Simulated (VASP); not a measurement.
Crystal: GeB4P.

```
Ge B P
1.0
     2.76576    0.00000    0.00000
     0.00000    2.76576    0.00000
     0.00000    0.00000    7.79183
Ge B P
1 4 1
Direct
  0.00000 0.00000 0.00000
  0.50000 0.00000 0.70585
  0.00000 0.50000 0.29415
  0.50000 0.00000 0.29415
  0.00000 0.50000 0.70585
  0.50000 0.50000 0.50000
```

The cell was generated, and may not be a known phase.

| Property | Result |
| --- | --- |
| Program | VASP 6.6.1 |
| Task | relaxation of cell and atoms |
| Functional | PBE |
| Potentials or basis | VASP PAW PBE potentials, release 64 (Ge_d, B, P) |
| Cutoff | 600 eV |
| k mesh | 14 × 14 × 6 |
| Occupations | gaussian, width 0.1 eV |
| Spin | no spin polarisation |

At the start: pressure -0.2 GPa; volume 9.93 Å³/atom.

How do energy, volume and symmetry change on relaxing?

Over 11 steps the energy falls by 13.1 meV/atom and the volume is 9.84 Å³/atom (-1.0 %); space group P4/mmm (No. 123, to 0.1 Å) before and after.

The path:
| step | energy change (eV) | largest force (eV/Å) | pressure (GPa) | volume (Å³) |
| --- | --- | --- | --- | --- |
| 1 | 0.0000 | 0.0990 | -0.23 | 59.60 |
| 2 | -0.0590 | 0.0236 | -0.24 | 59.46 |
| 3 | -0.0696 | 0.0650 | -0.04 | 59.38 |
| 4 | -0.0587 | 0.2432 | 0.41 | 59.18 |
| 5 | -0.0725 | 0.1071 | 0.06 | 59.33 |
| 6 | -0.0726 | 0.1228 | 0.11 | 59.31 |
| 7 | -0.0726 | 0.1160 | 0.09 | 59.32 |
| 8 | -0.0752 | 0.0780 | -0.27 | 59.38 |
| 9 | -0.0771 | 0.0042 | -0.97 | 59.48 |
| 10 | -0.0785 | 0.0034 | -0.38 | 59.18 |
| 11 | -0.0786 | 0.0072 | -0.07 | 59.03 |

Final structure:
```cif
data_structure
_symmetry_space_group_name_H-M 'P 1'
_symmetry_Int_Tables_number 1
_cell_length_a 2.8187
_cell_length_b 2.8187
_cell_length_c 7.4292
_cell_angle_alpha 90.000
_cell_angle_beta 90.000
_cell_angle_gamma 90.000
_cell_volume 59.03
loop_
_atom_site_label
_atom_site_type_symbol
_atom_site_fract_x
_atom_site_fract_y
_atom_site_fract_z
_atom_site_occupancy
Ge1 Ge 0.00000 0.00000 0.00000 1
B1 B 0.50000 0.00000 0.70821 1
B2 B 0.00000 0.50000 0.29179 1
B3 B 0.50000 0.00000 0.29179 1
B4 B 0.00000 0.50000 0.70821 1
P1 P 0.50000 0.50000 0.50000 1
```

Caveat: the highest band isn't always empty, so the run may have too few bands.

The PBE cell relaxation behind this (6 atoms in its input) took 9.8 min of wall time on one MPI rank of Intel Xeon Platinum 8559C (Emerald Rapids). The command was `mpirun -np 1 vasp_std > vasp.out`. The host was shared with other jobs, which can slow a run.

Checking the settings:

There is a warning in the output of the VASP run above:

```
Your highest band is occupied at some k-points! Unless you are
performing a calculation for an insulator or semiconductor, without
unoccupied bands, you have included TOO FEW BANDS!! Please increase
the parameter NBANDS in file INCAR to ensure that the highest band
is unoccupied at all k-points. It is always recommended to include
a few unoccupied bands to accelerate the convergence of
molecular-dynamics runs (even for insulators or semiconductors),
since the presence of unoccupied bands improves wavefunction
prediction and helps to suppress 'band-crossings'.
```

With 19 bands the highest one wasn't always empty. A run without an empty band can't tell whether further states should be occupied, and if they should, its results are off.

So the calculation was run again with this line in the INCAR, all else as before:

```
NBANDS = 27
```

The warning no longer appears.

|  | first run | second run |
| --- | --- | --- |
| relaxed volume per atom (Å³) | 9.84 | 9.84 |
| relaxed length of the first cell vector (Å) | 2.819 | 2.819 |
| relaxed length of the third cell vector (Å) | 7.429 | 7.429 |

Here the values hardly move, which could only be known by checking.

Both runs used VASP 6.6.1, the later one in a build with local bug fixes. The second took 23 min on one core of an Intel Xeon Platinum 8375C, on a shared host.
